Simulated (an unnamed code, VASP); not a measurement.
# Cross-check of Te2Mo between VASP and the unnamed code

One calculation is typed for both programs; each brings its own data sets. How far apart do they land? The cell is taken from a series of runs on this material, whose earlier steps may have relaxed, scaled, displaced or heated it; both programs get it as it stands.

Main program and level: unnamed code; plane waves, with VASP 6.6.1 beside it; PBEsol.

## Step 1: The starting structure

The cell holds 3 atoms: 1 Mo and 2 Te. Its edges and angles: a = 3.430 Å, b = 3.404 Å, c = 30.424 Å, α = 90.0°, β = 90.0°, γ = 120.2°. Vacuum lies along c.

As a file:

```xyz
3
Lattice="3.4296 0.0000 0.0000 -1.7148 2.9404 0.0000 0.0000 0.0000 30.4240" Properties=species:S:1:pos:R:3
Mo    0.0000    0.0000   10.0000
Te    0.0000    1.9666   11.8724
Te    1.7148    0.9739    8.1276
```

## Step 2: VASP: zone-centre phonons, PBEsol

Second derivatives magnify differences that forces hide, and they need a tight electronic threshold.

Lines of VASP's logs that name or quote its potential files are left out.

INCAR reads:

```
SYSTEM = Te2Mo
PREC = Accurate
ENCUT = 500
EDIFF = 1E-08
NELM = 120
ISMEAR = 1
SIGMA = 0.2
LREAL = .FALSE.
ALGO = Normal
GGA = PS
NBANDS = 19
LASPH = .TRUE.
LORBIT = 11
LWAVE = .FALSE.
LCHARG = .FALSE.
ISIF = 2
LDIPOL = .TRUE.
IDIPOL = 3
DIPOL = 0.5 0.5 0.329
LVHAR = .TRUE.
IBRION = 8
GGA_COMPAT = .FALSE.
NELMDL = -8
KPAR = 2
```

POSCAR reads:

```
Te2Mo
1.0
    3.4296028271      0.0000000000      0.0000000000
   -1.7148014135      2.9404219414      0.0000000000
    0.0000000000      0.0000000000     30.4240000000
Mo Te
1 2
Direct
    0.0000000000      0.0000000000      0.3286878780
    0.3343995224      0.6687990447      0.3902320432
    0.6656004776      0.3312009553      0.2671437128
```

KPOINTS reads:

```
Automatic mesh
0
Gamma
15 15 1
0 0 0
```

Potentials, in the order of the species: Mo_sv and Te (PBE family, release 64).

The run is started by

```
$ mpirun -np 2 vasp_std
```

Numbers of over 12 decimals in the logs are rounded to 6 here.

What it wrote:

```text
[banner, memory and clock lines left out]
running    2 mpi-ranks, on    1 nodes
 distrk:  each k-point on    1 cores,    2 groups
 distr:  one band on    1 cores,    1 groups

 POSCAR found type information on POSCAR MoTe
 POSCAR found :  2 types and       3 ions
|                                                                             |
|               ----> ADVICE to this user running VASP <----                  |
|                                                                             |
|     You enforced a specific xc type in the INCAR file but a different       |
|     [... a line on the potential file left out ...]
|     I HOPE YOU KNOW WHAT YOU ARE DOING!                                     |
|                                                                             |

 LDA part: xc-table for (Slater+PW92), standard interpolation
 POSCAR, INCAR and KPOINTS ok, starting setup
 FFT: planning ... GRIDC
 FFT: planning ... GRID_SOFT
 FFT: planning ... GRID
 WAVECAR not read
 entering main loop
       N       E                     dE             d eps       ncg     rms          rms(c)
DAV:   1     0.130120889409E+03    0.13012E+03   -0.12023E+04  3456   0.969E+02
DAV:   2    -0.901692492221E+01   -0.13914E+03   -0.13651E+03  3339   0.194E+02
DAV:   3    -0.196362051161E+02   -0.10619E+02   -0.10488E+02  3513   0.467E+01
DAV:   4    -0.198513230461E+02   -0.21512E+00   -0.21448E+00  3637   0.676E+00
DAV:   5    -0.198537491692E+02   -0.24261E-02   -0.24250E-02  3404   0.784E-01
DAV:   6    -0.198538049021E+02   -0.55733E-04   -0.55732E-04  3680   0.979E-02
DAV:   7    -0.198538056830E+02   -0.78085E-06   -0.78053E-06  3369   0.114E-02
DAV:   8    -0.198538057059E+02   -0.22862E-07   -0.22681E-07  3704   0.151E-03    0.166E+01
DAV:   9    -0.193648279273E+02    0.48898E+00   -0.37921E+00  2564   0.115E+01    0.617E+00
DAV:  10    -0.194073123182E+02   -0.42484E-01   -0.47815E+00  2613   0.966E+00    0.443E+00
DAV:  11    -0.191090978338E+02    0.29821E+00   -0.16930E+00  2541   0.627E+00    0.152E+00
DAV:  12    -0.191143418423E+02   -0.52440E-02   -0.97548E-02  2937   0.165E+00    0.955E-01
DAV:  13    -0.191063986912E+02    0.79432E-02   -0.51565E-02  2668   0.132E+00    0.197E-01
DAV:  14    -0.191063109696E+02    0.87722E-04   -0.15720E-03  2875   0.241E-01    0.122E-01
[...]
DAV:  25    -0.191070742195E+02   -0.27496E-05   -0.46979E-08  2619   0.538E-04    0.876E-04
DAV:  26    -0.191070757126E+02   -0.14931E-05   -0.16369E-08  2370   0.545E-04    0.430E-04
DAV:  27    -0.191070765779E+02   -0.86526E-06   -0.14293E-08  2554   0.573E-04    0.472E-04
DAV:  28    -0.191070767563E+02   -0.17840E-06    0.15953E-09  2153   0.151E-04    0.181E-04
DAV:  29    -0.191070768466E+02   -0.90335E-07    0.17188E-09  2014   0.135E-04    0.504E-05
DAV:  30    -0.191070768710E+02   -0.24429E-07    0.25964E-09  1907   0.551E-05    0.333E-05
DAV:  31    -0.191070768827E+02   -0.11720E-07    0.26961E-09  1771   0.250E-05    0.105E-05
DAV:  32    -0.191070768841E+02   -0.14015E-08    0.27586E-09  1642   0.120E-05
   1 F= -.19107077E+02 E0= -.19108768E+02  d E =0.507209E-02
 Linear response reoptimize wavefunctions to high precision
DAV:   1    -0.191070768850E+02   -0.88903E-09    0.27609E-09  1821   0.785E-06
DAV:   2    -0.191070768851E+02   -0.41837E-10    0.27616E-09  1554   0.273E-06
DAV:   3    -0.191070768851E+02    0.18190E-10    0.27645E-09  1447   0.144E-06
 Linear response DOF=           6
 Linear response progress:
  Degree of freedom:   1/  6
       N       E                     dE             d eps       ncg     rms          rms(c)
RMM:   1    -0.778255624764E+00   -0.77826E+00    0.41732E+00  2607   0.212E+01
RMM:   2    -0.576253810171E+00    0.20200E+00   -0.30928E-01  3680   0.380E+00    0.113E-01
RMM:   3    -0.576906784031E+00   -0.65297E-03   -0.54302E-03  4781   0.501E-01    0.580E-02
RMM:   4    -0.576273542849E+00    0.63324E-03   -0.44737E-04  5345   0.135E-01    0.234E-02
[...]
RMM:  12    -0.576170047436E+00   -0.95194E-06   -0.11282E-07  5264   0.347E-04    0.176E-05
RMM:  13    -0.576170361779E+00   -0.31434E-06    0.20980E-09  5776   0.193E-04    0.592E-06
RMM:  14    -0.576170577716E+00   -0.21594E-06    0.52526E-08  5682   0.115E-04    0.206E-06
RMM:  15    -0.576170553839E+00    0.23876E-07    0.11925E-08  5562   0.667E-05    0.217E-06
RMM:  16    -0.576170584158E+00   -0.30318E-07   -0.11964E-09  5451   0.416E-05    0.260E-06
RMM:  17    -0.576170520570E+00    0.63588E-07    0.46691E-09  4946   0.292E-05    0.606E-06
RMM:  18    -0.576170612928E+00   -0.92358E-07    0.12385E-08  4894   0.220E-05    0.300E-06
RMM:  19    -0.576170651427E+00   -0.38499E-07    0.15403E-08  5574   0.142E-05    0.179E-06
RMM:  20    -0.576170660799E+00   -0.93720E-08    0.17361E-09  4873   0.900E-06    0.162E-06
 first order change of Fermi-energy   0.54643E-03
 force on displaced ion       1 direction 1 :  -8.409   0.000   0.000
 Linear response progress:
  Degree of freedom:   2/  6
       N       E                     dE             d eps       ncg     rms          rms(c)
RMM:   1    -0.775654041172E+00   -0.77565E+00    0.42090E+00  2584   0.212E+01
RMM:   2    -0.574756532468E+00    0.20090E+00   -0.30927E-01  3677   0.380E+00    0.114E-01
RMM:   3    -0.575354316948E+00   -0.59778E-03   -0.53989E-03  4833   0.506E-01    0.584E-02
[...]
RMM:  21    -0.574615549119E+00    0.14024E-07   -0.29444E-09  3737   0.657E-06    0.367E-07
RMM:  22    -0.574615553728E+00   -0.46099E-08   -0.90301E-10  2664   0.483E-06    0.388E-07
 first order change of Fermi-energy   0.23949E-02
 force on displaced ion       1 direction 2 :  -0.000  -8.600  -0.102
 Linear response progress:
  Degree of freedom:   3/  6
       N       E                     dE             d eps       ncg     rms          rms(c)
RMM:   1    -0.919826715384E+00   -0.91983E+00    0.50202E+00  2896   0.209E+01
RMM:   2    -0.743117983023E+00    0.17671E+00   -0.32335E-01  4048   0.364E+00    0.572E-01
RMM:   3    -0.720979805390E+00    0.22138E-01   -0.14973E-01  4684   0.125E+00    0.426E-01
RMM:   4    -0.701323314670E+00    0.19656E-01   -0.13924E-02  4215   0.456E-01    0.104E-01
RMM:   5    -0.701183822157E+00    0.13949E-03   -0.20314E-03  4874   0.164E-01    0.528E-02
RMM:   6    -0.701248580254E+00   -0.64758E-04   -0.99440E-05  5187   0.459E-02    0.460E-02
RMM:   7    -0.701353715653E+00   -0.10514E-03   -0.54097E-05  4410   0.332E-02    0.146E-02
RMM:   8    -0.701530994814E+00   -0.17728E-03   -0.45155E-05  4798   0.237E-02    0.898E-03
RMM:   9    -0.701546819368E+00   -0.15825E-04    0.13354E-06  5418   0.629E-03    0.917E-03
RMM:  10    -0.701692967539E+00   -0.14615E-03   -0.22726E-06  4169   0.992E-03    0.870E-03
RMM:  11    -0.701749245537E+00   -0.56278E-04    0.30397E-06  4486   0.548E-03    0.774E-03
 first order change of Fermi-energy   0.11538E+00
 force on displaced ion       1 direction 3 :  -0.000  -0.099 -43.554
 Linear response progress:
  Degree of freedom:   4/  6
       N       E                     dE             d eps       ncg     rms          rms(c)
RMM:   1    -0.390488822484E-01   -0.39049E-01   -0.14796E-02 10584   0.916E-01
RMM:   2    -0.356167475511E-01    0.34321E-02   -0.39653E-03  7310   0.299E-01    0.686E-02
RMM:   3    -0.356748234198E-01   -0.58076E-04   -0.27715E-04  7347   0.730E-02    0.388E-02
RMM:   4    -0.356802417024E-01   -0.54183E-05   -0.20461E-05  7594   0.228E-02    0.239E-02
RMM:   5    -0.356897102330E-01   -0.94685E-05   -0.70198E-06  7200   0.154E-02    0.262E-03
RMM:   6    -0.356838478589E-01    0.58624E-05   -0.37059E-07  7824   0.395E-03    0.850E-04
RMM:   7    -0.356812705397E-01    0.25773E-05    0.56628E-08  7466   0.110E-03    0.604E-04
RMM:   8    -0.356808019033E-01    0.46864E-06   -0.48331E-08  7333   0.486E-04    0.457E-04
RMM:   9    -0.356805542133E-01    0.24769E-06   -0.15313E-08  7581   0.221E-04    0.756E-05
RMM:  10    -0.356805379960E-01    0.16217E-07   -0.51703E-09  8271   0.713E-05    0.374E-05
RMM:  11    -0.356805326056E-01    0.53905E-08   -0.22837E-09  7672   0.179E-05    0.186E-05
 first order change of Fermi-energy  -0.25381E-03
 force on displaced ion       2 direction 1 :  -5.069   0.002   0.001
 Linear response progress:
  Degree of freedom:   5/  6
       N       E                     dE             d eps       ncg     rms          rms(c)
RMM:   1    -0.388178713500E-01   -0.38818E-01   -0.16192E-02  6017   0.912E-01
RMM:   2    -0.353201483510E-01    0.34977E-02   -0.39549E-03  4122   0.296E-01    0.683E-02
RMM:   3    -0.353753031943E-01   -0.55155E-04   -0.27266E-04  4124   0.719E-02    0.385E-02
RMM:   4    -0.353802353553E-01   -0.49322E-05   -0.19590E-05  4281   0.227E-02    0.238E-02
RMM:   5    -0.353889556766E-01   -0.87203E-05   -0.46874E-06  4023   0.157E-02    0.460E-03
RMM:   6    -0.353870001285E-01    0.19555E-05   -0.15361E-06  4013   0.597E-03    0.189E-03
RMM:   7    -0.353818190509E-01    0.51811E-05   -0.20815E-07  4382   0.232E-03    0.550E-04
RMM:   8    -0.353805442565E-01    0.12748E-05   -0.45900E-08  4504   0.541E-04    0.408E-04
RMM:   9    -0.353803365304E-01    0.20773E-06    0.12601E-08  4272   0.203E-04    0.153E-04
RMM:  10    -0.353802909163E-01    0.45614E-07   -0.11553E-09  4470   0.924E-05    0.448E-05
RMM:  11    -0.353802608364E-01    0.30080E-07    0.11462E-09  4399   0.263E-05    0.922E-06
RMM:  12    -0.353802641556E-01   -0.33192E-08   -0.19099E-09  4379   0.107E-05    0.303E-06
 first order change of Fermi-energy  -0.11785E-01
 force on displaced ion       2 direction 2 :  -0.000  -5.135  -0.054
 Linear response progress:
  Degree of freedom:   6/  6
       N       E                     dE             d eps       ncg     rms          rms(c)
RMM:   1    -0.131466002591E+00   -0.13147E+00   -0.49271E-02  6298   0.178E+00
RMM:   2    -0.899408420854E-01    0.41525E-01   -0.14911E-02  4249   0.609E-01    0.336E-01
RMM:   3    -0.860334349782E-01    0.39074E-02   -0.28999E-02  4380   0.516E-01    0.261E-01
[... 3 lines left out ...]
RMM:   7    -0.819957974817E-01   -0.32248E-04   -0.38771E-05  3868   0.354E-02    0.148E-02
RMM:   8    -0.820728615812E-01   -0.77064E-04   -0.77636E-06  4414   0.115E-02    0.440E-03
RMM:   9    -0.821287114210E-01   -0.55850E-04   -0.17692E-06  4106   0.404E-03    0.179E-03
RMM:  10    -0.821498423938E-01   -0.21131E-04   -0.71564E-07  3991   0.233E-03    0.982E-04
RMM:  11    -0.821975821761E-01   -0.47740E-04   -0.13218E-06  4012   0.286E-03    0.931E-04
RMM:  12    -0.822011974669E-01   -0.36153E-05   -0.50147E-07  4277   0.128E-03    0.466E-04
RMM:  13    -0.822070907846E-01   -0.58933E-05   -0.42425E-07  4218   0.104E-03    0.204E-04
RMM:  14    -0.822079339036E-01   -0.84312E-06   -0.29460E-07  4683   0.795E-04    0.163E-04
[...]
RMM:  20    -0.822032335470E-01   -0.24908E-07   -0.23581E-07  4193   0.124E-05    0.489E-06
RMM:  21    -0.822032562357E-01   -0.22689E-07   -0.23792E-07  3945   0.132E-05    0.356E-06
RMM:  22    -0.822033431536E-01   -0.86918E-07   -0.23781E-07  3608   0.575E-06    0.251E-06
RMM:  23    -0.822034630862E-01   -0.11993E-06   -0.24051E-07  3643   0.531E-06    0.758E-07
RMM:  24    -0.822035414282E-01   -0.78342E-07   -0.23972E-07  3669   0.440E-06    0.495E-07
RMM:  25    -0.822035584015E-01   -0.16973E-07   -0.23750E-07  2832   0.294E-06    0.287E-07
RMM:  26    -0.822035609506E-01   -0.25491E-08   -0.23989E-07  2323   0.239E-06    0.185E-07
RMM:  27    -0.822035656556E-01   -0.47050E-08   -0.23998E-07  2139   0.236E-06    0.923E-08
 first order change of Fermi-energy  -0.15869E+00
 force on displaced ion       2 direction 3 :  -0.000  -0.057  -4.487
 Linear response finished
```

From OUTCAR (step 2):

```text
ion  position               nearest neighbor table
   1  0.000  0.000  0.329-   3 2.72   2 2.72   3 2.72   2 2.72   3 2.72   2 2.72
   2  0.334  0.669  0.390-   1 2.72   1 2.72   1 2.72
   3  0.666  0.331  0.267-   1 2.72   1 2.72   1 2.72

  LATTYP: Found a base centered orthorhombic cell.
 ALAT       =     3.4296028271
 B/A-ratio  =     1.7147302995
 C/A-ratio  =     8.8709980525

 Subroutine GETGRP returns: Found  4 space group operations
 (whereof  2 operations were pure point group operations)

The static configuration has the point symmetry C_1h.
 The point group associated with its full space group is C_2h.

 Found     64 irreducible k-points:

   k-points           NKPTS =     64   k-points in BZ     NKDIM =     64   number of bands    NBANDS=     19

   dimension x,y,z NGX =    28 NGY =   28 NGZ =  224
   dimension x,y,z NGXF=    56 NGYF=   56 NGZF=  448

   ENCUT  =  500.0 eV  36.75 Ry    6.06 a.u.   6.25  6.21 55.47*2*pi/ulx,y,z

   NELECT =      26.0000    total number of electrons

 k-points in reciprocal lattice and weights: Automatic mesh
   0.00000000  0.00000000  0.00000000       0.004
   0.06666667  0.00000000  0.00000000       0.018
   0.13333333  0.00000000  0.00000000       0.018
   0.20000000  0.00000000  0.00000000       0.018
   0.26666667  0.00000000  0.00000000       0.018
   0.33333333  0.00000000  0.00000000       0.018
   0.40000000  0.00000000  0.00000000       0.018
   0.46666667 -0.00000000  0.00000000       0.018
   0.00000000  0.06666667  0.00000000       0.009
[...]
0.00000000  0.46666667  0.00000000       0.009
   0.06666667  0.46666667  0.00000000       0.009

 dipolmoment           0.000000      0.000000      0.000000 electrons x Angstroem

 average (electrostatic) potential at core
       1 -82.8775       2 -95.7167       3 -95.7167

  Total        0.0402111      0.7029194      0.0933576      0.0000000     -0.0008422     -0.0000000
  in kB        0.2099842      3.6706783      0.4875178      0.0000000     -0.0043980     -0.0000000
  external PRESSURE =       1.4560601 kB  Pullay stress =       0.0000000 kB

  energy-cutoff  :      500.00
  volume of cell :      306.81
      direct lattice vectors                 reciprocal lattice vectors
     3.429602827  0.000000000  0.000000000     0.291578953  0.170043623  0.000000000
    -1.714801414  2.940421941  0.000000000     0.000000000  0.340087246  0.000000000
     0.000000000  0.000000000 30.424000000     0.000000000  0.000000000  0.032868788

 POSITION                                       TOTAL-FORCE (eV/Angst)
 -----------------------------------------------------------------------------------
      0.00000      0.00000     10.00000         0.000000      0.000000      0.000000
      0.00000      1.96655     11.87242        -0.000000     -0.000233      0.027143
      1.71480      0.97387      8.12758         0.000000      0.000233     -0.027143
 -----------------------------------------------------------------------------------
    total drift:                               -0.000000      0.000000      0.000049

 Eigenvectors and eigenvalues of the dynamical matrix
 ----------------------------------------------------

   1 f  =   10.833311 THz    68.067698 2PiTHz  361.360345 cm-1    44.802953 meV
             X         Y         Z           dx          dy          dz
      0.000000  0.000000 10.000000     0.000000    0.003245    0.975195
      0.000000  1.966551 11.872420    -0.000000   -0.001324   -0.156493
      1.714801  0.973871  8.127580    -0.000000   -0.001324   -0.156493

   2 f  =    5.489850 THz    34.493742 2PiTHz  183.121668 cm-1    22.704183 meV
             X         Y         Z           dx          dy          dz
      0.000000  0.000000 10.000000     0.000000    0.852559   -0.004218
      0.000000  1.966551 11.872420    -0.000000   -0.369542   -0.001179
      1.714801  0.973871  8.127580    -0.000000   -0.369542   -0.001179

   3 f  =    5.428112 THz    34.105836 2PiTHz  181.062340 cm-1    22.448859 meV
             X         Y         Z           dx          dy          dz
      0.000000  0.000000 10.000000    -0.852655    0.000000   -0.000000
      0.000000  1.966551 11.872420     0.369445   -0.000000   -0.000000
      1.714801  0.973871  8.127580     0.369445   -0.000000   -0.000000

   4 f  =    4.926507 THz    30.954158 2PiTHz  164.330593 cm-1    20.374388 meV
             X         Y         Z           dx          dy          dz
      0.000000  0.000000 10.000000     0.000000   -0.000000    0.000000
      0.000000  1.966551 11.872420     0.000000    0.006805    0.707074
      1.714801  0.973871  8.127580    -0.000000   -0.006805   -0.707074

   5 f  =    3.381983 THz    21.249624 2PiTHz  112.810798 cm-1    13.986750 meV
             X         Y         Z           dx          dy          dz
      0.000000  0.000000 10.000000    -0.000000    0.000000   -0.000000
      0.000000  1.966551 11.872420    -0.000000   -0.707074    0.006805
      1.714801  0.973871  8.127580     0.000000    0.707074   -0.006805

   6 f  =    3.372375 THz    21.189259 2PiTHz  112.490333 cm-1    13.947017 meV
             X         Y         Z           dx          dy          dz
      0.000000  0.000000 10.000000     0.000000   -0.000000    0.000000
      0.000000  1.966551 11.872420    -0.707107    0.000000   -0.000000
      1.714801  0.973871  8.127580     0.707107   -0.000000    0.000000

   7 f/i=    0.000599 THz     0.003766 2PiTHz    0.019991 cm-1     0.002479 meV
             X         Y         Z           dx          dy          dz
      0.000000  0.000000 10.000000     0.000000   -0.522616    0.000162
      0.000000  1.966551 11.872420     0.000000   -0.602857    0.000187
      1.714801  0.973871  8.127580     0.000000   -0.602857    0.000187

   8 f/i=    0.001497 THz     0.009403 2PiTHz    0.049921 cm-1     0.006189 meV
             X         Y         Z           dx          dy          dz
      0.000000  0.000000 10.000000     0.522474    0.000000   -0.000000
      0.000000  1.966551 11.872420     0.602918    0.000000   -0.000000
      1.714801  0.973871  8.127580     0.602918    0.000000   -0.000000

   9 f/i=    3.672785 THz    23.076791 2PiTHz  122.510933 cm-1    15.189413 meV
             X         Y         Z           dx          dy          dz
      0.000000  0.000000 10.000000    -0.000000   -0.002336   -0.221306
      0.000000  1.966551 11.872420     0.000000    0.000769   -0.689571
      1.714801  0.973871  8.127580     0.000000    0.000769   -0.689571

 ELASTIC MODULI CONTR FROM IONIC RELAXATION (kBar)
 Direction    XX          YY          ZZ          XY          YZ          ZX
 --------------------------------------------------------------------------------
 XX        -105.0882    -59.0528   -198.0443     -0.0000     67.6011      0.0000
 YY         -59.0528   -103.1373   -195.2293     -0.0000    -70.4674     -0.0000
 ZZ        -198.0443   -195.2293   -473.9510     -0.0000     -2.7433     -0.0000
 XY          -0.0000     -0.0000     -0.0000    -22.1367     -0.0000     62.6516
 YZ          67.6011    -70.4674     -2.7433     -0.0000   -211.6334     -0.0000
 ZX           0.0000     -0.0000     -0.0000     62.6516     -0.0000   -177.3173
 --------------------------------------------------------------------------------

 vacuum level on the upper side and lower side of the slab         3.125         3.125
```

This run has no spin polarisation, so a moment on Mo, if there is one, isn't seen. Energies printed during the response cycles are not total energies of the cell. The PAW data sets were made with PBE, which is usual practice but a small mismatch for other functionals.

## Going back: the dipole correction in a response run

The input of VASP's phonon run in step 2 combines linear response (IBRION = 8) with the dipole correction (LDIPOL). VASP doesn't warn of that, but in this version the combination can spoil the modes that move atoms along the normal. The modes show it: a free slab can be moved in any direction at no cost, so three of them must be zero, yet only two lie within 10 cm⁻¹ of zero.

The rerun leaves the dipole correction out. Changes to INCAR:

```diff
-LDIPOL = .TRUE.
-IDIPOL = 3
-DIPOL = 0.5 0.5 0.329
-LVHAR = .TRUE.
-KPAR = 2
+KPAR = 16
```

KPAR shares the k points among the ranks. Before and after:

| run | LDIPOL |
| --- | --- |
| first run | on |
| rerun | off |
| finite displacements | on |

The modes in cm⁻¹, with imaginary ones negative and each column sorted, so that a row need not be the same vibration throughout:

| no. | first run | rerun | finite displacements |
| --- | --- | --- | --- |
| 1 | -122.5 | -0.1 | 0.0 |
| 2 | 0.0 | 0.0 | 0.0 |
| 3 | 0.0 | 0.0 | 0.0 |
| 4 | 112.5 | 112.5 | 112.4 |
| 5 | 112.8 | 112.8 | 112.8 |
| 6 | 164.3 | 164.3 | 164.2 |
| 7 | 181.1 | 181.1 | 181.0 |
| 8 | 183.1 | 183.1 | 183.1 |
| 9 | 361.4 | 251.0 | 249.4 |

Finite displacements (IBRION = 6) are an independent check, and do work with the dipole correction. Row by row, the rerun and that check differ by at most 1.7 cm⁻¹. Differences are taken before rounding. The first run was on 2 MPI ranks of Intel Xeon Platinum 8488C (Sapphire Rapids), shared host. The new runs used another build of VASP 6.6.1, on 16 MPI ranks of AMD EPYC (Zen 3) in a virtual machine, shared host.

Row by row, the first run and the rerun differ most at no. 1 (-122.5 against -0.1 cm⁻¹) and no. 9 (361.4 against 251.0 cm⁻¹). These values supersede the first ones. Other numbers and conclusions above still rest on the first settings, and may be off too.

[end of part 1 of 2]

[Lines on the potential files, build, host, timing and source positions are cut from VASP's logs without a mark.]

[Logs are printed without paths, hosts, clocks, repeated set-up lines and the standing remarks that a program may print on its own settings, such as how far it seeks lower states.]

[Hosts, paths, dates, database ids (printed as entryN), source tags and the programs' standing remarks are cut or masked in the printed files.]

[VASP runs that did not converge can be left out without a line of their own.]
